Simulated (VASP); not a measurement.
Crystal: Li.

```xyz
1
Lattice="-1.7393 1.7393 1.7393 1.7393 -1.7393 1.7393 1.7393 1.7393 -1.7393" Properties=species:S:1:pos:R:3 pbc="T T T"
Li    0.0000    0.0000    0.0000
```

```yaml
Program: VASP 6.6.1
Task: relaxation of cell and atoms
Functional: PBEsol
Potentials_or_basis: VASP PAW PBE potentials, recommended
Cutoff: 300 eV
k_mesh: 16 × 16 × 16
Occupations: gaussian, width 0.1 eV
Spin: no spin polarisation
```

At the start: pressure -7.5 GPa; volume 21.05 Å³/atom.

Problem. How do energy, volume and symmetry change on relaxing?

Solution. After 5 steps the energy has fallen by 219.4 meV/atom and the volume is 14.61 Å³/atom (-30.6 %); space group Im-3m (No. 229).

Step by step:
| step | energy change (eV) | largest force (eV/Å) | pressure (GPa) | volume (Å³) |
| --- | --- | --- | --- | --- |
| 1 | 0.0000 | 0.0000 | -7.53 | 21.05 |
| 2 | -0.1286 | 0.0000 | -6.55 | 18.18 |
| 3 | -0.2149 | 0.0000 | -2.06 | 15.28 |
| 4 | -0.2186 | 0.0000 | 0.96 | 14.32 |
| 5 | -0.2194 | 0.0000 | -0.05 | 14.61 |

Final structure:
```
Li
1.0
    -1.53995    1.53995    1.53995
     1.53995   -1.53995    1.53995
     1.53995    1.53995   -1.53995
Li
1
Direct
  0.00000 0.00000 0.00000
```

Caveat: the volume moved by over fifteen percent; the PAW data sets were made with another functional, which shifts forces and pressure a little; the volume moved by -31 % from the deposited cell, more than functionals usually miss.

Timing: the PBEsol cell relaxation behind this took 10 s of wall time on one MPI rank of Intel Xeon 6975P-C (Granite Rapids). The command was `mpirun -np 1 vasp_std > vasp.out`. The host was shared, so the time is rough.

Checking the settings:

A setting needs another look in the VASP run above. ENCUT = 300 eV lies below the default cutoff (ENMAX) of the Li_sv potential. An incomplete basis shows most in the stress, where it acts as a false pressure (Pulay stress), and so also in a relaxed cell. The usual choice for stresses is about 1.3 times the largest ENMAX.

So the calculation was run again with this line in the INCAR, all else as before:

```
ENCUT = 650
```

|  | first run | second run |
| --- | --- | --- |
| relaxed volume per atom (Å³) | 14.61 | 19.99 |
| relaxed length of the first cell vector (Å) | 2.667 | 2.961 |

With the change the relaxed volume per atom grows by 5.38 Å³ (37 %). As far as this setting goes, the second run's values are the better ones. The other settings and the input cell are as before, and weren't tested.

Both runs used VASP 6.6.1, the later one in a build with local bug fixes that don't change this comparison. The second took 17 s on one core of an Intel Xeon 6975P-C, on a shared host.
